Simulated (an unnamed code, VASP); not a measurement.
# SiO2 (P3_121) in two plane-wave programs, part 2 of 2

Wanted: the spread between two codes on one cell, functional and k mesh. The cell is taken from a series of runs on this material, whose earlier steps may have relaxed, scaled, displaced or heated it; both programs get it as it stands.

VASP 6.6.1 and the unnamed code.

So far: The starting structure; the unnamed code: single point, HSE06 form with 40 % exact exchange.

## 3. VASP: single point, HSE06 form with 40 % exact exchange

Level of this step: HSE06 form with an exact-exchange share of 0.4; plane waves and PAW (Si, O) (VASP).

The same cell, functional and mesh now go to VASP, with its own data sets.

Lines of VASP's logs that name or quote its potential files are left out.

The run reads the wave functions of an earlier VASP run, which isn't shown here.

Input file INCAR:

```
SYSTEM = SiO2
PREC = Accurate
ENCUT = 520
EDIFF = 1E-06
NELM = 100
ISMEAR = 0
SIGMA = 0.01
LREAL = .FALSE.
ALGO = Normal
LHFCALC = .TRUE.
AEXX = 0.4
GGA = PE
HFSCREEN = 0.208
LASPH = .TRUE.
NBANDS = 66
PRECFOCK = Fast
LORBIT = 11
LWAVE = .FALSE.
LCHARG = .FALSE.
ISIF = 2
ISYM = 0
```

Input file POSCAR:

```
SiO2
1.0
    4.9484137300      0.0000000000      0.0000000000
   -2.4742068700      4.2854520000      0.0000000000
    0.0000000000      0.0000000000     10.8826433400
Si O
6 12
Direct
    0.5297200000      0.5297200000      0.0000000000
    0.0000000000      0.4702800000      0.3333300000
    0.4702900000      0.0000000000      0.1666700000
    0.5297200000      0.5297200000      0.5000000000
    0.0000000000      0.4702800000      0.8333300000
    0.4702900000      0.0000000000      0.6666700000
    0.2670800000      0.4124900000      0.3926900000
    0.5875100000      0.8546000000      0.0593600000
    0.1454000000      0.7329200000      0.2260300000
    0.4124900000      0.2670800000      0.1073100000
    0.7329200000      0.1454100000      0.2739700000
    0.8546000000      0.5875100000      0.4406400000
    0.2670800000      0.4124900000      0.8926900000
    0.5875100000      0.8546000000      0.5593600000
    0.1454000000      0.7329200000      0.7260300000
    0.4124900000      0.2670800000      0.6073100000
    0.7329200000      0.1454100000      0.7739700000
    0.8546000000      0.5875100000      0.9406400000
```

Input file KPOINTS:

```
Automatic mesh
0
Gamma
2 2 1
0.25 0.25 0.25
```

The projector-augmented-wave data sets are Si and O (PBE family, release 64).

On the command line:

```bash
export OMP_NUM_THREADS=3
mpirun -np 1 vasp_std
```

Numbers of over 12 decimals in the logs are rounded to 6 here.

Output:

```text
[banner, memory and clock lines left out]
running    1 mpi-ranks, on    1 nodes
 distrk:  each k-point on    1 cores,    1 groups
 distr:  one band on    1 cores,    1 groups
 Offloading initialized ...    1 GPUs detected
 POSCAR found type information on POSCAR SiO
 POSCAR found :  2 types and      18 ions
|                                                                             |
|               ----> ADVICE to this user running VASP <----                  |
|                                                                             |
|     You have a (more or less) 'large supercell' and for larger cells it     |
|     might be more efficient to use real-space projection operators.         |
|     Therefore, try LREAL= Auto in the INCAR file.                           |
|     Mind: For very accurate calculation, you might also keep the            |
|     reciprocal projection scheme (i.e. LREAL=.FALSE.).                      |
|                                                                             |

 LDA part: xc-table for (Slater+PW92), standard interpolation
|                                                                             |
|           W    W    AA    RRRRR   N    N  II  N    N   GGGG   !!!           |
|           W    W   A  A   R    R  NN   N  II  NN   N  G    G  !!!           |
|           W    W  A    A  R    R  N N  N  II  N N  N  G       !!!           |
|           W WW W  AAAAAA  RRRRR   N  N N  II  N  N N  G  GGG   !            |
|           WW  WW  A    A  R   R   N   NN  II  N   NN  G    G                |
|           W    W  A    A  R    R  N    N  II  N    N   GGGG   !!!           |
|                                                                             |
|     Your generating k-point grid is not commensurate with the symmetry      |
|     of the lattice. This can cause slow convergence with respect to         |
|     k-points for HF-type calculations.                                      |
|     Suggested SOLUTIONS:                                                    |
|      ) If not already the case, use automatic k-point generation,           |
|      ) and/or shift your grid to Gamma (G) (e.g. required for               |
|        hexagonal, fcc, and fcc-orthorhombic lattices).                      |
|      ) and/or set KBLOWUP = .FALSE.                                         |
|                                                                             |

 found WAVECAR, reading the header
 POSCAR, INCAR and KPOINTS ok, starting setup
 FFT: planning ... GRIDC
 FFT: planning ... GRID_SOFT
 FFT: planning ... GRID
 reading WAVECAR
 the WAVECAR file was read successfully
 initial charge from wavefunction
 entering main loop
       N       E                     dE             d eps       ncg     rms          rms(c)
DAV:   1    -0.194757752404E+03   -0.19476E+03   -0.64507E+00  3574   0.128E+01    0.126E+01
DAV:   2    -0.194850624044E+03   -0.92872E-01   -0.32217E-01  3840   0.219E+00    0.986E+00
DAV:   3    -0.194824035464E+03    0.26589E-01   -0.19292E-02  3832   0.548E-01    0.597E+00
DAV:   4    -0.194817177380E+03    0.68581E-02   -0.11438E-02  3784   0.376E-01    0.342E+00
DAV:   5    -0.194815520952E+03    0.16564E-02   -0.18867E-03  3808   0.172E-01    0.192E+00
DAV:   6    -0.194814843736E+03    0.67722E-03   -0.41548E-04  3726   0.110E-01    0.108E+00
DAV:   7    -0.194814652765E+03    0.19097E-03   -0.16421E-04  3752   0.723E-02    0.607E-01
DAV:   8    -0.194814598706E+03    0.54059E-04   -0.31731E-05  3710   0.332E-02    0.345E-01
DAV:   9    -0.194814581799E+03    0.16907E-04   -0.95322E-06  3760   0.159E-02    0.195E-01
DAV:  10    -0.194814577878E+03    0.39211E-05   -0.40415E-06  3312   0.928E-03    0.110E-01
DAV:  11    -0.194814577417E+03    0.46102E-06   -0.12634E-06  2472   0.589E-03
   1 F= -.19481458E+03 E0= -.19481458E+03  d E =-.682681E-87
```

OUTCAR, selected parts (step 3):

```text
ion  position               nearest neighbor table
   1  0.530  0.530  0.000-  18 1.62   8 1.62  13 1.62  10 1.62   3 3.08   5 3.08   5 3.08   3 3.08

 Found     24 irreducible k-points:

   k-points           NKPTS =     24   k-points in BZ     NKDIM =     48   number of bands    NBANDS=     66

   dimension x,y,z NGX =    40 NGY =   40 NGZ =   84
   dimension x,y,z NGXF=    80 NGYF=   80 NGZF=  168

   ENCUT  =  520.0 eV  38.22 Ry    6.18 a.u.   9.20  9.20 20.23*2*pi/ulx,y,z

   NELECT =      96.0000    total number of electrons

 k-points in reciprocal lattice and weights: Automatic mesh
   0.12500000  0.12500000  0.25000000       0.042
  -0.12500000  0.25000000  0.25000000       0.042
  -0.25000000  0.12500000  0.25000000       0.042
  -0.12500000 -0.12500000  0.25000000       0.042
   0.12500000 -0.25000000  0.25000000       0.042
   0.25000000 -0.12500000  0.25000000       0.042
  -0.37500000  0.12500000  0.25000000       0.042
  -0.12500000 -0.25000000  0.25000000       0.042
   0.25000000 -0.37500000  0.25000000       0.042
[...]
-0.37500000 -0.25000000  0.25000000       0.042
   0.25000000  0.37500000  0.25000000       0.042

  exchange ACFDT corr.  =         0.00000000  see jH, gK, PRB 81, 115126

 average (electrostatic) potential at core
       1 -80.9683       2 -80.9678       3 -80.9679       4 -80.9683       5 -80.9678
       6 -80.9679       7 -62.6796       8 -62.6797       9 -62.6796      10 -62.6794
      11 -62.6800      12 -62.6795      13 -62.6796      14 -62.6797      15 -62.6796
      16 -62.6794      17 -62.6800      18 -62.6795

 E-fermi :  -1.1428

 k-point     1 :       0.1250    0.1250    0.2500
  band No.  band energies     occupation
    ...
     44      -1.8347      2.00000
     45      -1.5908      2.00000
     46      -1.5405      2.00000
     47      -1.3594      2.00000
     48      -1.3263      2.00000
     49       8.4206      0.00000
     50       9.3595      0.00000
     51      10.6505      0.00000
     52      11.0188      0.00000
     53      11.0583      0.00000
    ...

 k-point     2 :      -0.1250    0.2500    0.2500
  band No.  band energies     occupation
    ...
     44      -1.8347      2.00000
     45      -1.5908      2.00000
     46      -1.5406      2.00000
     47      -1.3595      2.00000
     48      -1.3263      2.00000
     49       8.4206      0.00000
     50       9.3595      0.00000
     51      10.6505      0.00000
     52      11.0189      0.00000
     53      11.0582      0.00000
    ...

 k-point     3 :      -0.2500    0.1250    0.2500
  band No.  band energies     occupation
    ...
     44      -1.8346      2.00000
     45      -1.5908      2.00000
     46      -1.5406      2.00000
     47      -1.3595      2.00000
     48      -1.3263      2.00000
     49       8.4206      0.00000
     50       9.3595      0.00000
     51      10.6505      0.00000
     52      11.0190      0.00000
     53      11.0584      0.00000
    ...

  Total       -8.5162586     -8.1728703     -8.3927899      0.2971051      0.0021409      0.0025436
  in kB      -59.1238067    -56.7398465    -58.2666296      2.0626407      0.0148633      0.0176590
  external PRESSURE =     -58.0434276 kB  Pullay stress =       0.0000000 kB

  energy-cutoff  :      520.00
  volume of cell :      230.78
      direct lattice vectors                 reciprocal lattice vectors
     4.948413730  0.000000000  0.000000000     0.202084962  0.116673807 -0.000000000
    -2.474206870  4.285452000  0.000000000     0.000000000  0.233347614  0.000000000
     0.000000000  0.000000000 10.882643340     0.000000000 -0.000000000  0.091889440

 POSITION                                       TOTAL-FORCE (eV/Angst)
 -----------------------------------------------------------------------------------
      1.31064      2.27009      0.00000         0.020364      0.034589      0.000043
     -1.16357      2.01536      3.62751         0.020006     -0.034845      0.001345
      2.32719      0.00000      1.81381        -0.043089     -0.000628     -0.001083
      1.31064      2.27009      5.44132         0.020365      0.034588      0.000028
     -1.16357      2.01536      9.06883         0.020007     -0.034843      0.001351
      2.32719      0.00000      7.25513        -0.043089     -0.000628     -0.001091
      0.30104      1.76771      4.27351        -0.189554      0.374576      0.236303
      0.79279      3.66235      0.64599        -0.227959     -0.354066      0.234411
     -1.09390      3.14089      2.45980         0.420935     -0.020359      0.233727
      1.38036      1.14456      1.16782         0.419578      0.022762     -0.236114
      3.26702      0.62315      2.98152        -0.227929      0.352727     -0.233929
      2.77529      2.51775      4.79533        -0.192354     -0.374755     -0.234697
      0.30104      1.76771      9.71483        -0.189557      0.374577      0.236296
      0.79279      3.66235      6.08732        -0.227962     -0.354066      0.234422
     -1.09390      3.14089      7.90113         0.420937     -0.020363      0.233727
      1.38036      1.14456      6.60914         0.419580      0.022760     -0.236106
      3.26702      0.62315      8.42284        -0.227929      0.352728     -0.233929
      2.77529      2.51775     10.23665        -0.192352     -0.374755     -0.234706
 -----------------------------------------------------------------------------------
    total drift:                                0.000004      0.000003      0.000001

  FREE ENERGIE OF THE ION-ELECTRON SYSTEM (eV)
  ---------------------------------------------------
  free  energy   TOTEN  =      -194.8145774172 eV

  energy  without entropy=     -194.8145774172  energy(sigma->0) =     -194.81457742

 total charge
# of ion       s       p       d       tot
------------------------------------------
    1        0.654   1.000   0.000   1.654
    2        0.654   1.000   0.000   1.654
    3        0.654   1.000   0.000   1.654
    4        0.654   1.000   0.000   1.654
    5        0.654   1.000   0.000   1.654
    6        0.654   1.000   0.000   1.654
    7        1.558   3.733   0.000   5.292
    8        1.559   3.733   0.000   5.292
    9        1.559   3.733   0.000   5.292
   10        1.558   3.733   0.000   5.292
   11        1.559   3.733   0.000   5.292
   12        1.559   3.733   0.000   5.292
   13        1.558   3.733   0.000   5.292
   14        1.559   3.733   0.000   5.292
   15        1.559   3.733   0.000   5.292
   16        1.558   3.733   0.000   5.292
   17        1.559   3.733   0.000   5.292
   18        1.559   3.733   0.000   5.292
--------------------------------------------------
tot         22.625  50.800   0.000  73.425

[... 3 further parts left out ...]
```

The k-mesh is coarse for exact exchange; levels may shift by about 0.1 eV on a finer one.

## 4. Differences

Known differences besides the potentials themselves: exact exchange at q = 0 is treated differently, which shows on coarse meshes; VASP keeps PBE cores, the unnamed code makes them for the functional; fixed occupations in the unnamed code, narrow Gaussian smearing in VASP; the cutoff is 420 eV in the unnamed code and 520 eV in VASP; VASP takes a coarser grid for exact exchange (PRECFOCK = Fast); VASP's log warns that its k mesh lacks the lattice's symmetry, so the two programs may sample other points. Total energies have different zeros and are not compared.

The two programs side by side:

```
              quantity  unnamed  VASP  difference
gap on the k mesh (eV)   9.706  9.703      +0.003
```

Forces on 7 of the 18 atoms, those with the largest forces and the largest differences (eV/Å; atoms numbered as in POSCAR):

```
atom         unnamed x, y, z            VASP x, y, z
  O8   -0.207, -0.328, 0.217   -0.228, -0.354, 0.234
 O10    0.390, 0.014, -0.214    0.420, 0.023, -0.236
 O12  -0.180, -0.343, -0.217  -0.192, -0.375, -0.235
 O14   -0.207, -0.328, 0.217   -0.228, -0.354, 0.234
 O15    0.390, -0.021, 0.218    0.421, -0.020, 0.234
 O16    0.390, 0.014, -0.214    0.420, 0.023, -0.236
 O18  -0.180, -0.343, -0.217  -0.192, -0.375, -0.235
```

The forces differ by 18 meV/Å r.m.s., which is 8.0 % of the r.m.s. force of 0.228 eV/Å (both taken over all components). A gap on the mesh is an upper bound, since the band edges may lie between its points.

## 5. Results

```yaml
r_m_s_force_difference_single_point_hse06_form_with_40_exact_exchange: 8.0 % of the r.m.s. force
```

**Reading.** The r.m.s. force difference is 8.0 % of the r.m.s. force (single point, HSE06 form with 40 % exact exchange), beyond the 3 % picked in this series as the mark of a large difference. What causes the difference of the single point, HSE06 form with 40 % exact exchange pair stays open here. Such differences can come from data sets, numerical settings and the points named under the comparisons, not from the functional's error against experiment.

## Correction: the electronic cycle stopped too early and VASP summed other k points than those typed

The electronic cycle of VASP's single point in step 3 ended like this:

```text
DAV:   9    -0.194814581799E+03    0.16907E-04   -0.95322E-06  3760   0.159E-02    0.195E-01
DAV:  10    -0.194814577878E+03    0.39211E-05   -0.40415E-06  3312   0.928E-03    0.110E-01
DAV:  11    -0.194814577417E+03    0.46102E-06   -0.12634E-06  2472   0.589E-03
```

It met EDIFF = 1e-06 eV while the density's residual, rms(c) in the last column, was still 0.011. EDIFF only tests the change in energy from one step to the next, and that can pause while the density is still moving.

The log of the same run has this warning:

```text
 -----------------------------------------------------------------------------
|                                                                             |
|           W    W    AA    RRRRR   N    N  II  N    N   GGGG   !!!           |
|           W    W   A  A   R    R  NN   N  II  NN   N  G    G  !!!           |
|           W    W  A    A  R    R  N N  N  II  N N  N  G       !!!           |
|           W WW W  AAAAAA  RRRRR   N  N N  II  N  N N  G  GGG   !            |
|           WW  WW  A    A  R   R   N   NN  II  N   NN  G    G                |
|           W    W  A    A  R    R  N    N  II  N    N   GGGG   !!!           |
|                                                                             |
|     Your generating k-point grid is not commensurate with the symmetry      |
|     of the lattice. This can cause slow convergence with respect to         |
|     k-points for HF-type calculations.                                      |
|     Suggested SOLUTIONS:                                                    |
|      ) If not already the case, use automatic k-point generation,           |
|      ) and/or shift your grid to Gamma (G) (e.g. required for               |
|        hexagonal, fcc, and fcc-orthorhombic lattices).                      |
|      ) and/or set KBLOWUP = .FALSE.                                         |
|                                                                             |
 -----------------------------------------------------------------------------
```

KPOINTS asks for a 2×2×1 mesh shifted by a quarter step, which is 4 points. The lattice's rotations don't map that mesh onto itself, and even with ISYM = 0 VASP adds its images, so it ran on 24 points. The two programs therefore didn't have the same mesh.

The rerun has a tighter EDIFF and sets ISYM = -1, which keeps the points as typed. It starts from fresh semilocal orbitals, as the first run did. Changes to INCAR:

```diff
-EDIFF = 1E-06
+EDIFF = 1E-09
-NELM = 100
+NELM = 300
-ISYM = 0
+ISYM = -1
```

VASP rounds the bands to 96 for these ranks. Started by `mpirun -np 32 vasp_std`, it ends with:

```text
DAV:  22    -0.194896349122E+03   -0.32979E-08   -0.66629E-11   896   0.353E-05    0.125E-04
DAV:  23    -0.194896349124E+03   -0.14671E-08    0.18008E-11   800   0.269E-05    0.743E-05
DAV:  24    -0.194896349124E+03   -0.87272E-09    0.47984E-12   768   0.220E-05
   1 F= -.19489635E+03 E0= -.19489635E+03  d E =-.496423E-56
```

The runs of the test:

| run | EDIFF (eV) | last rms(c) | k points | energy (eV) | gap (eV) | largest force (eV/Å) |
| --- | --- | --- | --- | --- | --- | --- |
| first run | 1e-06 | 1.1e-02 | 24 | -194.8146 | 9.703 | 0.482 |
| test | 1e-08 | 5.8e-05 | 4 | -194.8963 | 9.714 | 0.481 |
| rerun | 1e-09 | 7.4e-06 | 4 | -194.8963 | 9.714 | 0.481 |

The last two rows agree within 0.0001 eV and 0.001 eV/Å, so these results are converged in these settings to about that. The warning on the mesh is gone from the rerun's log. The first run was on 1 × NVIDIA H100 80GB HBM3 (shared with other runs) with 1 MPI rank × 3 threads of AMD EPYC 7R13 (Zen 3), shared host. The new runs used another build of VASP 6.6.1, on 32 MPI ranks of AMD EPYC (Zen 3) in a virtual machine, shared host.

The energy goes from -194.8146 to -194.8963 eV. Single force components change by up to 0.004 eV/Å. The rerun's values are the ones to compare with the unnamed code's, although the first run had more k points.

Beside the unnamed code, whose run is unchanged (differences are the unnamed code less VASP):

| quantity | unnamed code | VASP, first | VASP, rerun | difference, first | difference, rerun |
| --- | --- | --- | --- | --- | --- |
| gap (eV) | 9.706 | 9.703 | 9.714 | +0.003 | -0.008 |

The r.m.s. difference from the unnamed code's forces goes from 18 to 17 meV/Å.

[Lines on the potential files, build, host, timing and source positions are cut from VASP's logs without a mark.]

[Logs are printed without paths, hosts, clocks, repeated set-up lines and the standing remarks that a program may print on its own settings, such as how far it seeks lower states.]

[Hosts, paths, dates, database ids (printed as entryN), source tags and the programs' standing remarks are cut or masked in the printed files.]

[VASP runs that did not converge can be left out without a line of their own.]
